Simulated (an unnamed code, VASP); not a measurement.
# Cross-check of SnTeS between VASP and the unnamed code, part 3 of 3

Wanted: the spread between two codes on one cell, functional and k mesh. The cell is taken from a series of runs on this material, whose earlier steps may have relaxed, scaled, displaced or heated it; both programs get it as it stands.

VASP 6.6.1 and the unnamed code.

So far: The structure; the unnamed code: zone-centre phonons, PBE, pair 1; VASP: zone-centre phonons, PBE, pair 1; Comparison.

### Step 5. VASP: zone-centre phonons, PBE, pair 2

Level of this step: PBE; plane waves and PAW (Sn_d, S, Te) (VASP).

Second derivatives magnify differences that forces hide, and they need a tight electronic threshold.

File INCAR:

```
SYSTEM = SnTeS
PREC = Accurate
ENCUT = 500
EDIFF = 1E-08
NELM = 120
ISMEAR = 1
SIGMA = 0.2
LREAL = .FALSE.
ALGO = Normal
GGA = PE
NBANDS = 19
LORBIT = 11
LWAVE = .FALSE.
LCHARG = .FALSE.
ISIF = 2
LDIPOL = .TRUE.
IDIPOL = 3
DIPOL = 0.5 0.5 0.332
LVHAR = .TRUE.
IBRION = 8
LASPH = .TRUE.
GGA_COMPAT = .FALSE.
NELMDL = -8
KPAR = 2
```

File POSCAR:

```
SnTeS
1.0
    3.8950912418      0.0000000000      0.0000000000
   -1.9475456209      3.5081778842      0.0000000000
    0.0000000000      0.0000000000     30.0000000000
Sn S Te
1 1 1
Direct
    0.9958670136      0.9917340272      0.3371492935
    0.3339884349      0.6679768699      0.3839183882
    0.6701445515      0.3402891029      0.2755989850
```

File KPOINTS:

```
Automatic mesh
0
Gamma
12 12 1
0 0 0
```

The projector-augmented-wave data sets are Sn_d, S and Te (PBE family, release 64).

Launch:

```console
> mpirun -np 2 vasp_std
```

Numbers of over 12 decimals in the logs are rounded to 6 here.

The log of the run:

```text
[... set-up lines as in an earlier step ...]
 entering main loop
       N       E                     dE             d eps       ncg     rms          rms(c)
DAV:   1     0.167623724797E+03    0.16762E+03   -0.10009E+04  1970   0.968E+02
DAV:   2     0.808674912621E+01   -0.15954E+03   -0.15637E+03  2155   0.213E+02
DAV:   3    -0.113035694171E+02   -0.19390E+02   -0.19305E+02  2163   0.834E+01
DAV:   4    -0.118573695047E+02   -0.55380E+00   -0.55300E+00  2372   0.171E+01
[...]
DAV:  33    -0.115112383978E+02   -0.16124E-07    0.35258E-10  1592   0.360E-05    0.427E-05
DAV:  34    -0.115112384140E+02   -0.16244E-07    0.33325E-10  1618   0.313E-05    0.281E-05
DAV:  35    -0.115112384171E+02   -0.31132E-08    0.41383E-10  1457   0.151E-05
   1 F= -.11511238E+02 E0= -.11511018E+02  d E =-.662101E-03
 Linear response reoptimize wavefunctions to high precision
DAV:   1    -0.115112384205E+02   -0.34015E-08    0.40573E-10  1624   0.118E-05
DAV:   2    -0.115112384205E+02    0.36380E-11    0.41227E-10  1194   0.393E-06
 Linear response DOF=           9
 Linear response progress:
[...]
RMM:  12    -0.438642793100E-01   -0.33739E-07    0.30270E-08  3569   0.291E-05    0.721E-06
RMM:  13    -0.438642955344E-01   -0.16224E-07    0.76786E-09  3323   0.336E-05    0.382E-06
RMM:  14    -0.438642920701E-01    0.34643E-08    0.41634E-08  3487   0.151E-05    0.281E-06
 first order change of Fermi-energy   0.12805E+00
 force on displaced ion       3 direction 2 :  -0.000  -2.305  -0.233
 Linear response progress:
  Degree of freedom:   9/  9
       N       E                     dE             d eps       ncg     rms          rms(c)
RMM:   1    -0.794702866821E-01   -0.79470E-01    0.41096E-02  3624   0.141E+00
RMM:   2    -0.712394038026E-01    0.82309E-02   -0.77622E-03  3325   0.431E-01    0.195E-01
RMM:   3    -0.709307520249E-01    0.30865E-03   -0.52374E-03  3238   0.286E-01    0.170E-01
RMM:   4    -0.691736255144E-01    0.17571E-02   -0.68791E-04  2924   0.123E-01    0.604E-02
[...]
RMM:  18    -0.694639826138E-01    0.20587E-06   -0.12270E-08  3235   0.487E-05    0.104E-05
RMM:  19    -0.694637513491E-01    0.23126E-06   -0.11035E-08  3235   0.468E-05    0.452E-06
RMM:  20    -0.694637534381E-01   -0.20890E-08   -0.50484E-09  3428   0.140E-05    0.269E-06
 first order change of Fermi-energy  -0.12461E+01
 force on displaced ion       3 direction 3 :  -0.000  -0.262  -5.880
 Linear response finished
```

Hardware: 2 MPI ranks of AMD EPYC 7R43 (Zen 3), shared host.

Parts of OUTCAR (step 5):

```text
  Total       -0.7339271     -1.1012676      0.0002091      0.0000000      0.0038966      0.0000000
  in kB       -2.8684216     -4.3041059      0.0008173      0.0000000      0.0152292      0.0000000
  external PRESSURE =      -2.3905701 kB  Pullay stress =       0.0000000 kB

 POSITION                                       TOTAL-FORCE (eV/Angst)
 -----------------------------------------------------------------------------------
      1.94755      3.47918     10.11448         0.000000     -0.003627      0.004387
     -0.00000      2.34338     11.51755         0.000000      0.003076      0.003270
      1.94755      1.19379      8.26797        -0.000000      0.000551     -0.007657
 -----------------------------------------------------------------------------------
    total drift:                               -0.000108      0.000112     -0.000501

[... 1 part as in an earlier step ...]

[... 1 further part left out ...]
```

### Step 6. The unnamed code: zone-centre phonons, PBE, pair 2

The same cell, functional, mesh and smearing now go to the unnamed code, which takes its cutoff from its data sets.

The cell is taken from a series of runs on this material, whose earlier steps may have relaxed, scaled, displaced or heated it; both programs get it as it stands.

File input.yaml:

```yaml
crystal:
  lattice:
    - [3.8950912418, 0.0, 0.0]
    - [-1.9475456209, 3.5081778842, 0.0]
    - [0.0, 0.0, 30.0]
  atoms:
    - { symbol: Sn, position: [-0.0041329864, -0.0082659728, 0.3371492935] }
    - { symbol: S, position: [0.3339884349, 0.6679768699, 0.3839183882] }
    - { symbol: Te, position: [0.6701445515, 0.3402891029, 0.275598985] }
  periodic: [true, true, false]
kpoints:
  mp_grid: { grid: [12, 12, 1] }
hamiltonian:
  xc: pbe
  pseudopotentials: { kind: paw, paw: { folder: soft_1 } }
scf:
  occupations: { method: methfessel_paxton, width: 0.2 }
output:
  eigenvalues: true
phonons:
  method: dfpt
```

Launch:

```console
> dft run input.yaml --threads 8 --pin off --max-ram 16384MiB --backend cpu --events-out ev --progress --plain --runs-dir out
```

The log of the run:

```text
[...]
Crystal: 3 atoms, lattice volume = 409.940 Å³
Basis set: ecut = 420 eV, 8085 PW (Γ), exchange–correlation on 54×54×432 points (8 copies of the dense FFT grid, shifted against one another)
Bands: 22, of which v1, the nominal top of the filled ones, is band 18 counted from 1 (17 counted from 0)
Symmetry: 2 space group operations
k-points: 43 of 144 (time reversal used)
[...]
k-point 2: bands = [... 14 lower, -7.4678, -7.0578, -6.7025, -5.3358, -4.3029, -2.3480, -1.2642, -1.1639]
  k-point 42: bands = [... 14 lower, -9.1260, -8.1609, -7.0787, -6.4204, -4.5616, -1.5690, -0.8706, -0.5861]
  ° read free of the cell's end (the report's vacuum.weakly_bound_levels)
[...]
ASR residual: 3.625e-5 → 0.000e0 eV/Å²; symmetrization residual: 1.059e-5 eV/Å²
  ASR residual per site (eV/Å²): 2.15e-5 8.93e-6 3.63e-5
  Γ frequencies (cm⁻¹): 0.00 0.00 0.00 77.23 94.44 131.48 139.29 157.91 273.86
[...]
[key lines of the parts left out:]
SCF converged after 12 iterations
Free energy (F): -13906.820288 eV
Fermi energy:    -5.388356 eV
```

Run time: 2 min. Hardware: 8 threads of Arm Neoverse N1, shared host; peak memory 1.9 GiB.

### Step 7. Side by side

What differs besides the data sets and the points named for the pairs above, as far as they apply: the data sets hold 36 valence electrons in the unnamed code (on its PAW soft_1 files) and 26 in VASP. Total energies have different zeros and are not compared.

Compared:

```tsv
quantity	unnamed code	VASP	difference
frequency 1 of the sorted lists (cm⁻¹)	0.0	-48.6	+48.6
```

That frequency is where the two lists differ most. Here are all the zone-centre modes by rising frequency (cm⁻¹; imaginary ones negative). Three are rigid translations and should lie at zero:

```tsv
program	modes
unnamed code	0.0, 0.0, 0.0, 77.2, 94.4, 131.5, 139.3, 157.9, 273.9
VASP	-48.6, -0.4, -0.1, 77.3, 94.7, 126.9, 133.0, 156.2, 284.4
```

Not compared: the zone-centre modes one by one (VASP has an acoustic mode far from zero). Where the cell holds vacuum, a pressure given here is an average over it and none of the material.

### Step 8. What came out

| Quantity | Value |
| --- | --- |
| difference in frequency 1 of the sorted lists (zone-centre phonons, PBE, pair 1) | 49 cm⁻¹ |
| difference in frequency 1 of the sorted lists (zone-centre phonons, PBE, pair 2) | 49 cm⁻¹ |

The difference in frequency 1 of the sorted lists is 49 cm⁻¹ (zone-centre phonons, PBE, pair 1). The data sets hold unlike numbers of valence electrons (36 in the unnamed code and 26 in VASP), so part of the differences may come from the potentials. What causes the difference of the zone-centre phonons, PBE, pair 1 pair stays open here. What causes the difference of the zone-centre phonons, PBE, pair 2 pair stays open here. Such differences can come from data sets, numerical settings and the points named under the comparisons, not from the functional's error against experiment.

### Going back: the dipole correction in a response run

Step 3, named below, is in an earlier part.

The input of VASP's phonon run in step 5 combines linear response (IBRION = 8) with the dipole correction (LDIPOL). VASP doesn't warn of that, but in this version the combination can spoil the modes that move atoms along the normal. The modes show it: a free slab can be moved in any direction at no cost, so three of them must be zero, yet only two lie within 10 cm⁻¹ of zero.

The rerun leaves the dipole correction out. Changes to INCAR:

```diff
-LDIPOL = .TRUE.
-IDIPOL = 3
-DIPOL = 0.5 0.5 0.332
-LVHAR = .TRUE.
-KPAR = 2
+KPAR = 16
```

KPAR shares the k points among the ranks. Before and after:

| run | LDIPOL |
| --- | --- |
| first run | on |
| rerun | off |
| finite displacements | on |

The modes in cm⁻¹, with imaginary ones negative and each column sorted, so that a row need not be the same vibration throughout:

| no. | first run | rerun | finite displacements | unnamed code, unchanged |
| --- | --- | --- | --- | --- |
| 1 | -48.6 | -0.4 | -0.3 | 0.0 |
| 2 | -0.4 | -0.4 | -0.3 | 0.0 |
| 3 | -0.1 | -0.1 | -0.1 | 0.0 |
| 4 | 77.3 | 77.3 | 77.3 | 77.2 |
| 5 | 94.7 | 94.8 | 94.7 | 94.4 |
| 6 | 126.9 | 130.4 | 130.5 | 131.5 |
| 7 | 133.0 | 139.5 | 139.6 | 139.3 |
| 8 | 156.2 | 156.1 | 156.3 | 157.9 |
| 9 | 284.4 | 274.2 | 274.5 | 273.9 |

Finite displacements (IBRION = 6) are an independent check, and do work with the dipole correction. Row by row, the rerun and that check differ by at most 0.3 cm⁻¹. The first run was on 2 MPI ranks of AMD EPYC 7R43 (Zen 3), shared host. The new runs used another build of VASP 6.6.1, on 16 MPI ranks of AMD EPYC (Zen 4) in a virtual machine, shared host.

Other runs of this study shared this setting, and were rerun too (modes are numbered from the lowest):

| run | quantity | first | rerun |
| --- | --- | --- | --- |
| PBE phonon run, first cell vector 4.051 Å (step 3) | mode 1 (cm⁻¹) | -48.6 | -0.5 |
|  | mode 9 (cm⁻¹) | 284.2 | 273.9 |

Row by row, the first run and the rerun differ most at no. 1 (-48.6 against -0.4 cm⁻¹), no. 7 (133.0 against 139.5 cm⁻¹) and no. 9 (284.4 against 274.2 cm⁻¹). Row by row, the rerun and the unnamed code differ by at most 1.9 cm⁻¹. These values supersede the first ones. Other numbers and conclusions above still rest on the first settings, and may be off too.

[Lines on the potential files, build, host, timing and source positions are cut from VASP's logs without a mark.]

[Logs are printed without paths, hosts, clocks, repeated set-up lines and the standing remarks that a program may print on its own settings, such as how far it seeks lower states.]

[Hosts, paths, dates, database ids (printed as entryN), source tags and the programs' standing remarks are cut or masked in the printed files.]

[VASP runs that did not converge can be left out without a line of their own.]
